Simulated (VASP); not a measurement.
# Sb in VASP: notebook

Runs on Sb. Level: LDA. Tasks: single point, relaxation of cell and atoms.

Program: VASP 6.6.1. These are calculated values, not measurements. Logs are shortened: lines on timing, memory, paths and dates and some standing lists are left out, and cuts for length are marked.

### Step 1. The cell of the first run

The cell holds a slab with vacuum, 4 atoms: a = 4.654 Å, b = 4.291 Å, c = 29.022 Å, α = 90.00°, β = 90.00°, γ = 90.00°.

### Step 2. Single point, LDA

The input, INCAR:

```
PREC     = Accurate       # precision mode
ENCUT    = 400            # plane-wave cutoff, eV
EDIFF    = 1E-6           # SCF threshold, eV
ISMEAR   = -1             # smearing method
SIGMA    = 0.02           # smearing width, eV
LREAL    = F              # projectors in reciprocal space
LASPH    = T              # aspherical terms in the spheres
NELM     = 120            # most SCF steps
ALGO     = Normal         # electronic algorithm
ISIF     = 2              # what is computed and relaxed
LWAVE    = F              # write WAVECAR
LCHARG   = F              # write CHGCAR
LDIPOL   = T            
IDIPOL   = 3            
DIPOL    = 0.5 0.5 0.327
NBANDS   = 38             # bands
GGA_COMPAT= F            
NELMDL   = -8
```

The input, KPOINTS:

```
Automatic mesh
0
Gamma
  6 6 1
```

The input, POSCAR:

```
Sb
1.0
    4.6544204154      0.0000000000      0.0000000000
    0.0000000000      4.2910966756      0.0000000000
    0.0000000000      0.0000000000     29.0216962420
Sb
4
Direct
    0.0425153727      0.0000000000      0.3751943012
    0.4574846273      0.5000000000      0.3751943012
    0.5425153727      0.5000000000      0.2794883142
    0.9574846273      0.0000000000      0.2794883142
```

Potentials or basis: VASP PAW LDA potentials, release 64 (Sb_d_GW).

Launch:

```
$ cat potpaw_LDA.64/Sb_d_GW/POTCAR > POTCAR
$ mpirun -np 1 vasp_std > vasp.out
```

OUTCAR:

```text
PREC = Accurate
   ENCUT = 400
   EDIFF = 1E-6
   ISMEAR = -1
   LREAL = F
   LASPH = T
   NELM = 120
   ISIF = 2
   NELMDL = -8

 ion  position               nearest neighbor table
   1  0.043  0.000  0.375-   4 2.81   2 2.89   2 2.89
   2  0.457  0.500  0.375-   3 2.81   1 2.89   1 2.89
   3  0.543  0.500  0.279-   2 2.81   4 2.89   4 2.89
   4  0.957  0.000  0.279-   1 2.81   3 2.89   3 2.89

  LATTYP: Found a simple orthorhombic cell.
 ALAT       =     4.2910966756
 B/A-ratio  =     1.0846692040
 C/A-ratio  =     6.7632352370

  Lattice vectors:

 A1 = (   0.0000000000,  -4.2910966756,   0.0000000000)
 A2 = (   4.6544204154,   0.0000000000,   0.0000000000)
 A3 = (   0.0000000000,   0.0000000000,  29.0216962420)

Analysis of symmetry for initial positions (statically):
=====================================================================
 Subroutine PRICEL returns:
 Original cell was already a primitive cell.

 Routine SETGRP: Setting up the symmetry group for a
 simple orthorhombic supercell.

 Subroutine GETGRP returns: Found  8 space group operations
 (whereof  2 operations were pure point group operations)
 out of a pool of  8 trial point group operations.

The static configuration has the point symmetry C_1h.
 The point group associated with its full space group is D_2h.

Analysis of symmetry for dynamics (positions and initial velocities):
=====================================================================
 Subroutine PRICEL returns:
 Original cell was already a primitive cell.

 Routine SETGRP: Setting up the symmetry group for a
 simple orthorhombic supercell.

 Subroutine GETGRP returns: Found  8 space group operations
 (whereof  2 operations were pure point group operations)
 out of a pool of  8 trial point group operations.

The dynamic configuration has the point symmetry C_1h.
 The point group associated with its full space group is D_2h.

 Subroutine INISYM returns: Found  8 space group operations
 (whereof  2 operations are pure point group operations),
 and found     1 'primitive' translations

----------------------------------------------------------------------------------------

                                     Primitive cell

  volume of cell :     579.6378

  direct lattice vectors                    reciprocal lattice vectors
     4.654420415  0.000000000  0.000000000     0.214849522  0.000000000  0.000000000
     0.000000000  4.291096676  0.000000000     0.000000000  0.233040660  0.000000000
     0.000000000  0.000000000 29.021696242     0.000000000  0.000000000  0.034456980

  length of vectors
     4.654420415  4.291096676 29.021696242     0.214849522  0.233040660  0.034456980

  position of ions in fractional coordinates (direct lattice)
     0.042515373  0.000000000  0.375194301
     0.457484627  0.500000000  0.375194301
     0.542515373  0.500000000  0.279488314
     0.957484627  0.000000000  0.279488314

  ion indices of the primitive-cell ions
   primitive index   ion index
                 1           1
                 2           2
                 3           3
                 4           4

----------------------------------------------------------------------------------------

 KPOINTS: Automatic mesh

Automatic generation of k-mesh.
 Grid dimensions read from file:
 generate k-points for:    6    6    1

 Generating k-lattice:

  Cartesian coordinates                     Fractional coordinates (reciprocal lattice)
     0.035808254  0.000000000  0.000000000     0.166666667  0.000000000  0.000000000
     0.000000000  0.038840110  0.000000000     0.000000000  0.166666667  0.000000000
     0.000000000  0.000000000  0.034456980     0.000000000  0.000000000  1.000000000

  Length of vectors
     0.035808254  0.038840110  0.034456980

  Shift w.r.t. Gamma in fractional coordinates (k-lattice)
     0.000000000  0.000000000  0.000000000

 Subroutine IBZKPT returns following result:
 ===========================================

 Found     16 irreducible k-points:

 Following reciprocal coordinates:
            Coordinates               Weight
  0.000000  0.000000  0.000000      1.000000
  0.166667  0.000000  0.000000      2.000000
  0.333333  0.000000  0.000000      2.000000
  0.500000  0.000000  0.000000      1.000000
  0.000000  0.166667  0.000000      2.000000
  0.166667  0.166667  0.000000      4.000000
[... 8 lines left out ...]
  0.333333  0.500000  0.000000      2.000000
  0.500000  0.500000  0.000000      1.000000
   k-points           NKPTS =     16   k-points in BZ     NKDIM =     16   number of bands    NBANDS=     38
   number of dos      NEDOS =    301   number of ions     NIONS =      4
   total plane-waves  NPLWV = 161280
   dimension x,y,z NGX =    30 NGY =   28 NGZ =  192
   dimension x,y,z NGXF=    60 NGYF=   56 NGZF=  384
   ions per type =               4
   NGX,Y,Z   is equivalent  to a cutoff of  10.72, 10.85, 11.00 a.u.
   NGXF,Y,Z  is equivalent  to a cutoff of  21.43, 21.70, 22.00 a.u.
 SYSTEM =  unknown system
   PREC   = accura    normal or accurate (medium, high low for compatibility)
   ISTART =      0    job   : 0-new  1-cont  2-samecut
   ICHARG =      2    charge: 1-file 2-atom 10-const
   ISPIN  =      1    spin polarized calculation?
   LNONCOLLINEAR =      F non collinear calculations
   LSORBIT =      F    spin-orbit coupling
   LASPH  =      T    aspherical Exc in radial PAW
   ENCUT  =  400.0 eV  29.40 Ry    5.42 a.u.   7.59  7.00 47.33*2*pi/ulx,y,z
   NELM   =    120;   NELMIN=  2; NELMDL= -8     # of ELM steps
   EDIFF  = 0.1E-05   stopping-criterion for ELM
   LREAL  =      F    real-space projection
   EDIFFG = 0.1E-04   stopping-criterion for IOM
   NSW    =      0    number of steps for IOM
   IBRION =     -1    ionic relax: 0-MD 1-quasi-New 2-CG
   NFREE  =      0    steps in history (QN), initial steepest desc. (CG)
   ISIF   =      2    stress and relaxation
   ISYM   =      2    0-nonsym 1-usesym 2-fastsym
   POTIM  = 0.5000    time-step for ionic-motion
   TEBEG  =    0.0;   TEEND  =   0.0 temperature during run
   PSTRESS=    0.0 pullay stress
   NELECT =      60.0000    total number of electrons
   NUPDOWN=      -1.0000    fix difference up-down
   EMIN   =  10.00;   EMAX   =-10.00  energy-range for DOS
   EFERMI =   0.00;   METHOD = LEGACY
   ISMEAR =    -1;   SIGMA  =   0.02  broadening in eV -4-tet -1-fermi 0-gaus
   EFERMI_NEDOS =   21; number of points for ismear=-14 and -15
   IALGO  =     38    algorithm
   IMIX   =      4    mixing-type and parameters
     AMIX     =   0.40;   BMIX     =  1.00
     AMIX_MAG =   1.60;   BMIX_MAG =  1.00
  volume/ion in A,a.u.               =     144.91       977.90
  Fermi-wavevector in a.u.,A,eV,Ry     =   0.768670  1.452575  8.039042  0.590853
  Thomas-Fermi vector in A             =   1.869493
   LORBIT       =      0    0 simple, 1 ext, 2 COOP (PROOUT), +10 PAW based schemes
   GGA     = CA    functional components
   LHFCALC =     F    Hartree Fock is set to
   AEXX    =    0.0000 exact exchange contribution
   IVDW    =     0    specifies the selected vdW correction
   LEPSILON=     F    determine dielectric tensor
   LRPA    =     F    only Hartree local field effects (RPA)
 non-spin polarized calculation
  energy-cutoff  :      400.00
  volume of cell :      579.64
 maximum number of plane-waves:     10594
   NGX = 15   NGY = 13   NGZ = 95

 dipolmoment           0.000000      0.000000      0.000002 electrons x Angstroem

 number of electron      59.9999961 magnetization

 dipolmoment           0.000000      0.000000     -0.000002 electrons x Angstroem

 Free energy of the ion-electron system (eV)
  ---------------------------------------------------
  ext. energy  EPLUGINS =         0.00000000
  ---------------------------------------------------
  free energy    TOTEN  =       -18.49146541 eV

  energy without entropy =      -18.49140572  energy(sigma->0) =      -18.49143557

 E-fermi :  -2.1998     XC(G=0):  -2.5342

 val. band max:       -2.3263595742   @ k =   0.3333   0.0000   0.0000
 cond. band min:      -2.0885934973   @ k =   0.0000   0.0000   0.0000
 fundamental gap:      0.2377660769
 Fermi energy:        -2.1998115727

 k-point     1 :       0.0000    0.0000    0.0000
  band No.  band energies     occupation
      1     -31.3513      2.00000
      2     -31.3496      2.00000
      3     -31.3481      2.00000
      4     -31.2676      2.00000
      5     -31.2554      2.00000
      6     -31.2435      2.00000
[... 30 lines left out ...]
     37       1.9701      0.00000
     38       2.4583      0.00000

 k-point     2 :       0.1667    0.0000    0.0000
  band No.  band energies     occupation
      1     -31.3445      2.00000
      2     -31.3433      2.00000
      3     -31.3407      2.00000
      4     -31.2712      2.00000
      5     -31.2531      2.00000
      6     -31.2468      2.00000
[... 30 lines left out ...]
     37       2.0015      0.00000
     38       2.0606      0.00000

 k-point     3 :       0.3333    0.0000    0.0000
  band No.  band energies     occupation
      1     -31.3300      2.00000
      2     -31.3255      2.00000
      3     -31.3245      2.00000
      4     -31.2871      2.00000
      5     -31.2483      2.00000
      6     -31.2471      2.00000
[... 30 lines left out ...]
     37       2.0644      0.00000
     38       2.5844      0.00000

 k-point     4 :       0.5000    0.0000    0.0000
  band No.  band energies     occupation
      1     -31.3154      2.00000
      2     -31.3153      2.00000
      3     -31.3093      2.00000
      4     -31.3093      2.00000
      5     -31.2457      2.00000
      6     -31.2456      2.00000
[... 30 lines left out ...]
     37       2.9332      0.00000
     38       2.9333      0.00000
[... 375 lines left out ...]
      4     -31.2547      2.00000
      5     -31.2377      2.00000
      6     -31.2377      2.00000
[... 30 lines left out ...]
     37       2.6935      0.00000
     38       2.6935      0.00000

 k-point    15 :       0.3333    0.5000    0.0000
  band No.  band energies     occupation
      1     -31.3393      2.00000
      2     -31.3393      2.00000
      3     -31.2651      2.00000
      4     -31.2651      2.00000
      5     -31.2350      2.00000
      6     -31.2350      2.00000
[... 30 lines left out ...]
     37       2.9737      0.00000
     38       2.9738      0.00000

 k-point    16 :       0.5000    0.5000    0.0000
  band No.  band energies     occupation
      1     -31.3426      2.00000
      2     -31.3426      2.00000
      3     -31.2692      2.00000
      4     -31.2692      2.00000
      5     -31.2338      2.00000
      6     -31.2338      2.00000
[... 30 lines left out ...]
     37       3.5465      0.00000
     38       3.5465      0.00000

------------------------ aborting loop because EDIFF is reached ----------------------------------------

 vacuum level on the upper side and lower side of the slab       (xc-potential included)        -0.006        -0.006

  FORCE on cell =-STRESS in cart. coord.  units (eV):
  Direction    XX          YY          ZZ          XY          YZ          ZX
  --------------------------------------------------------------------------------------
  -------------------------------------------------------------------------------------
  Total       -0.1819397     -0.1286174     -0.1712704      0.0000000      0.0000000      0.0000000
  in kB       -0.5028998     -0.3555114     -0.4734085      0.0000000      0.0000000      0.0000000
  external PRESSURE =      -0.4439399 kB  Pullay stress =       0.0000000 kB

 VOLUME and BASIS-vectors are now :
 -----------------------------------------------------------------------------
  energy-cutoff  :      400.00
  volume of cell :      579.64
      direct lattice vectors                 reciprocal lattice vectors
     4.654420415  0.000000000  0.000000000     0.214849522  0.000000000  0.000000000
     0.000000000  4.291096676  0.000000000     0.000000000  0.233040660  0.000000000
     0.000000000  0.000000000 29.021696242     0.000000000  0.000000000  0.034456980

 POSITION                                       TOTAL-FORCE (eV/Angst)
 -----------------------------------------------------------------------------------
      0.19788      0.00000     10.88878        -0.009736     -0.000000      0.008567
      2.12933      2.14555     10.88878         0.009736      0.000000      0.008567
      2.52509      2.14555      8.11122        -0.009736      0.000000     -0.008567
      4.45654      0.00000      8.11122         0.009736     -0.000000     -0.008567
 -----------------------------------------------------------------------------------
    total drift:                                0.000000      0.000000     -0.001040

  FREE ENERGIE OF THE ION-ELECTRON SYSTEM (eV)
  ---------------------------------------------------
  free  energy   TOTEN  =       -18.4914654099 eV

  energy  without entropy=      -18.4914057215  energy(sigma->0) =      -18.49143557

 vacuum level on the upper side and lower side of the slab         1.890         1.890
```

It took 5 min on 1 thread of AMD EPYC 9R45 (Zen 5), shared host; peak memory 0.4 GiB.

What came out:

* Free energy: -18.4915 eV
* Largest force: 0.013 eV/Å

Forces in eV/Å, atoms in the order of the input:
```
Sb  -0.010  0.000  0.009
Sb   0.010  0.000  0.009
Sb  -0.010  0.000 -0.009
Sb   0.010  0.000 -0.009
```

Caveat: spin-orbit coupling is left out, which moves the levels of the heavy elements.

### Step 3. Relaxation of cell and atoms, LDA

This run uses another cell than the first one.

The input, INCAR:

```
  PREC = Accurate
  ENCUT = 600
  EDIFF = 1E-7
  ISMEAR = -1
  SIGMA = 0.02
  LREAL = False
  LASPH = True
  NELM = 80
  ALGO = Normal
  ISIF = 3
  LWAVE = False
  LCHARG = False
  LDIPOL = True
  IDIPOL = 3
  DIPOL = 0.5 0.5 0.327
  IBRION = 2
  NSW = 80
  EDIFFG = -0.005
```

The input, KPOINTS:

```
regular mesh
0
Gamma
  6 6 1
```

The input, POSCAR:

```
Sb
1.0
    4.7816513977      0.0000000000      0.0000000000
    0.0000000000      4.3964058403      0.0000000000
    0.0000000000      0.0000000000     29.0216962420
Sb
4
Direct
    0.0443451693      0.0000000000      0.3758521254
    0.4556548307      0.5000000000      0.3758521254
    0.5443451693      0.5000000000      0.2788304900
    0.9556548307      0.0000000000      0.2788304900
```

Potentials or basis: VASP PAW LDA potentials, release 64 (Sb).

Launch:

```
$ cat potpaw_LDA.64/Sb/POTCAR > POTCAR
$ mpirun -np 1 vasp_std > vasp.out
```

Wall time 14 min (1 thread of AMD EPYC 9R45 (Zen 5), shared host); peak memory 0.58 GiB.

Results (log left out):

| Item | Value |
| --- | --- |
| Free energy | -18.4399 eV |
| Relaxed cell | a = 4.644 Å, b = 4.305 Å, c = 28.828 Å, α = 90.00°, β = 90.00°, γ = 90.00° |
| Space group after relaxing (to 0.1 Å) | Pmna (No. 53) |
| Energy gained by relaxing | 17.2 meV/atom |
| Ionic steps | 11 |
| Largest force after relaxing | 0.003 eV/Å |

Forces in eV/Å, atoms in the order of the input:
```
Sb  -0.003  0.000  0.000
Sb   0.003  0.000  0.000
Sb  -0.003  0.000  0.000
Sb   0.003  0.000  0.000
```

The path:
| step | energy change (eV) | largest force (eV/Å) | pressure (GPa) | volume (Å³) |
| --- | --- | --- | --- | --- |
| 1 | 0.0000 | 0.2737 | -0.57 | 610.10 |
| 2 | -0.0357 | 0.3888 | 0.43 | 563.63 |
| 3 | -0.0635 | 0.1136 | 0.00 | 581.33 |
| 4 | -0.0658 | 0.0931 | -0.01 | 580.35 |
| 5 | -0.0660 | 0.0994 | -0.02 | 580.00 |
| 6 | -0.0678 | 0.0464 | -0.01 | 578.39 |
| 7 | -0.0683 | 0.0035 | 0.00 | 576.86 |
| 8 | -0.0685 | 0.0036 | 0.00 | 576.74 |
| 9 | -0.0688 | 0.0076 | 0.00 | 576.42 |
| 10 | -0.0688 | 0.0117 | 0.00 | 576.15 |
| 11 | -0.0688 | 0.0033 | 0.00 | 576.30 |

Final structure:
```xyz
4
Lattice="4.6439 0.0000 0.0000 0.0000 4.3048 0.0000 0.0000 0.0000 28.8276" Properties=species:S:1:pos:R:3 pbc="T T T"
Sb    0.1921    0.0000   10.8308
Sb    2.1299    2.1524   10.8308
Sb    2.5140    2.1524    8.0422
Sb    4.4519    0.0000    8.0422
```

Levels at points of the mesh, in eV from the Fermi level:
| k point | band 8 | band 9 | band 10 | band 11 | band 12 | band 13 |
| --- | --- | --- | --- | --- | --- | --- |
| (0.00, 0.00, 0.00) | -1.93 | -1.74 | -0.13 | 0.11 | 1.74 | 2.35 |
| (0.50, 0.00, 0.00) | -1.70 | -0.74 | -0.74 | 1.06 | 1.06 | 1.15 |
| (0.00, 0.50, 0.00) | -1.69 | -1.53 | -1.53 | 0.74 | 0.74 | 0.93 |
| (0.50, 0.50, 0.00) | -3.80 | -1.94 | -1.94 | 2.14 | 2.14 | 3.79 |

Caveat: the relaxation moved the vacuum too, so the length across it says nothing of the material; spin-orbit coupling is left out, which moves the levels of the heavy elements.

Refining the calculation:

There is a fault in the input of one of the VASP runs behind these results (Sb, LDA, 6×6×1 mesh). ISIF = 3 relaxes the whole cell, including the vector across the vacuum. That length has no physical value to relax to, so the relaxed volume means nothing, and if the vacuum shrinks the periodic images begin to interact. Only the in-plane vectors should relax.

So the calculation was run again with this line in the INCAR, all else as before:

```
LATTICE_CONSTRAINTS = .TRUE. .TRUE. .FALSE.
```

|  | first run | second run |
| --- | --- | --- |
| length of the vector across the vacuum (Å) | 28.828 | 29.022 |
| relaxed length of the first cell vector (Å) | 4.644 | 4.642 |
| relaxed length of the second cell vector (Å) | 4.305 | 4.305 |
| gap on the k mesh (eV) | 0.23 | 0.23 |

The first run's third vector and volume are artefacts of the relaxation. The in-plane vectors agree to 0.002 Å, so those stand.

Both runs used VASP 6.6.1, the later one in a build with local bug fixes that don't change this comparison. The second took 13 min on one core of an Intel Xeon 6975P-C, on a shared host.
